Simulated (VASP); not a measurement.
Here is a VASP 6.6.1 calculation.

INCAR

```
SYSTEM = Mg
PREC     = Accurate       ! precision mode
ENCUT    = 600            ! plane-wave cutoff, eV
EDIFF    = 1E-6           ! SCF threshold, eV
ISMEAR   = -1             ! smearing method
SIGMA    = 0.1            ! smearing width, eV
LREAL    = .FALSE.        ! projectors in reciprocal space
LASPH    = .TRUE.         ! aspherical terms in the spheres
NELM     = 80             ! most SCF steps
ALGO     = Normal         ! electronic algorithm
ISIF     = 8              ! what is computed and relaxed
LWAVE    = .FALSE.        ! write WAVECAR
LCHARG   = .FALSE.        ! write CHGCAR
GGA      = PS             ! functional
IBRION   = 2              ! ionic algorithm
NSW      = 80             ! ionic steps
EDIFFG   = -0.01          ! ionic threshold
```

KPOINTS

```
Automatic mesh
0
G
  6 6 6
  0 0 0
```

POSCAR

```
Mg
1.0
    4.5300000000      0.0000000000      0.0000000000
    0.0000000000      4.5300000000      0.0000000000
    0.0000000000      0.0000000000      4.5300000000
Mg
4
Direct
    0.0000000000      0.0000000000      0.0000000000
    0.0000000000      0.5000000000      0.5000000000
    0.5000000000      0.0000000000      0.5000000000
    0.5000000000      0.5000000000      0.0000000000
```

Potentials or basis: VASP PAW PBE potentials, release 64 (Mg).

Run with:

```sh
$ cat potpaw_PBE.64/Mg/POTCAR > POTCAR
$ mpirun -np 1 vasp_std > vasp.out
```

(1) What does it give for the space group after relaxing (to 0.05 Å)?

(2) Predict the relaxed volume.

(3) What does it give for the relaxed cell?

Answers

(1) Fm-3m (No. 225).

(2) 22.63 Å³/atom.

(3) a = 4.490 Å, b = 4.490 Å, c = 4.490 Å, α = 90.00°, β = 90.00°, γ = 90.00°.

Caveat: the PAW data sets were made with another functional, which shifts forces and pressure a little.

Cost: the PBEsol cell relaxation behind this (4 atoms in its input) needed 36 s of wall time on one MPI rank of AMD EPYC 7R43 (Zen 3). The host was shared, so the time is rough.

A closer look at the VASP input:

The output of the VASP run above holds a warning:

```
Your highest band is occupied at some k-points! Unless you are
performing a calculation for an insulator or semiconductor, without
unoccupied bands, you have included TOO FEW BANDS!! Please increase
the parameter NBANDS in file INCAR to ensure that the highest band
is unoccupied at all k-points. It is always recommended to include
a few unoccupied bands to accelerate the convergence of
molecular-dynamics runs (even for insulators or semiconductors),
since the presence of unoccupied bands improves wavefunction
prediction and helps to suppress 'band-crossings'.
```

With 8 bands the highest one wasn't always empty. A run without an empty band can't tell whether further states should be occupied, and if they should, its results are off.

The run was repeated with this line in the INCAR, and nothing else changed:

```
NBANDS = 14
```

The warning no longer appears.

|  | first run | second run |
| --- | --- | --- |
| relaxed volume per atom (Å³) | 22.63 | 22.63 |
| relaxed length of the first cell vector (Å) | 4.490 | 4.490 |

Here the values hardly move, which could only be known by checking.

Both runs used VASP 6.6.1, the later one in a build with local bug fixes. The second took 33 s on one core of an Intel Xeon Platinum 8259CL, on a shared host.
